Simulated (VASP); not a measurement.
Here is a VASP 6.6.1 calculation.

INCAR

```
SYSTEM = Ce2ZnBr2
  PREC = Accurate
  ENCUT = 500
  EDIFF = 1E-6
  ISMEAR = -1
  SIGMA = 0.1
  LREAL = .False.
  LASPH = .True.
  NELM = 200
  ALGO = Normal
  ISIF = 2
  LWAVE = .False.
  LCHARG = .False.
  LMAXMIX = 6
  LDAU = .True.
  LDAUTYPE = 2
  LDAUL = -1 -1 1
  LDAUU = 0 0 5.61
  LDAUJ = 0 0 0
  LDAUPRINT = 1
  GGA = PE
  NBANDS = 61
  GGA_COMPAT = .False.
```

KPOINTS

```
regular mesh
0
Gamma
  3 3 5
  0 0 0
```

Contents of POSCAR:

```
Ce2ZnBr2
1.0
    7.6602306664      0.0000000000      0.0000000000
    0.0000000000      7.6602306664      0.0000000000
    0.0000000000      0.0000000000      5.0722323736
Zn Ce Br
2 4 4
Direct
    0.0000000000      0.0000000000      0.0000000000
    0.5000000000      0.5000000000      0.0000000000
    0.1809971921      0.6809971921      0.5000000000
    0.3190028079      0.1809971921      0.5000000000
    0.8190028079      0.3190028079      0.5000000000
    0.6809971921      0.8190028079      0.5000000000
    0.3498449753      0.8498449753      0.0000000000
    0.1501550247      0.3498449753      0.0000000000
    0.6501550247      0.1501550247      0.0000000000
    0.8498449753      0.6501550247      0.0000000000
```

Potentials or basis: VASP PAW PBE potentials, release 64 (Zn, Ce, Br).

The run is started by

```bash
$ cat potpaw_PBE.64/Zn/POTCAR potpaw_PBE.64/Ce/POTCAR potpaw_PBE.64/Br/POTCAR > POTCAR
$ mpirun -np 1 vasp_std > vasp.out
```

Estimate the largest force.

0.104 eV/Å.

Estimate the band gap on the k mesh.

zero (bands 50 and 51 overlap by 0.08 eV).

Predict the pressure.

-3.3 GPa.

Stress tensor (GPa, compression positive):
```
-2.34  0.00  0.00
 0.00 -2.34  0.00
 0.00  0.00 -5.15
```

Caveat: the cell stands under tension; spin-orbit coupling is left out, which moves the levels of the heavy elements; the run has no spin polarisation; U without spin polarisation on a metal has little footing. Spin polarisation is off, so any magnetic state and its effect on volume and gap are missing.

Cost: the PBE+U single point behind this (10 atoms in its input) needed 15 min (wall time) on one MPI rank of Intel Xeon 6975P-C (Granite Rapids). The host was shared with other jobs, which can slow a run.

Refining the calculation:

The output of the VASP run above holds a warning:

```
Your highest band is occupied at some k-points! Unless you are
performing a calculation for an insulator or semiconductor, without
unoccupied bands, you have included TOO FEW BANDS!! Please increase
the parameter NBANDS in file INCAR to ensure that the highest band
is unoccupied at all k-points. It is always recommended to include
a few unoccupied bands to accelerate the convergence of
molecular-dynamics runs (even for insulators or semiconductors),
since the presence of unoccupied bands improves wavefunction
prediction and helps to suppress 'band-crossings'.
```

With 61 bands the highest one wasn't always empty. A run without an empty band can't tell whether further states should be occupied, and if they should, its results are off.

The run was repeated with this line in the INCAR, all else as before:

```
NBANDS = 86
```

The warning no longer appears.

|  | first run | second run |
| --- | --- | --- |
| energy per atom, σ → 0 (eV) | -2.0189 | -2.0160 |
| pressure (GPa) | -3.28 | -3.09 |
| largest force on an atom (eV/Å) | 0.104 | 0.103 |

With the change the energy per atom rises by 0.0029 eV. As far as this setting goes, the second run's values are the better ones. The other settings and the input cell are as before, and weren't tested.

Both runs used VASP 6.6.1, the later one in a build with local bug fixes that don't change this comparison. The second took 6.2 min on one core of an Intel Xeon 6975P-C, on a shared host.
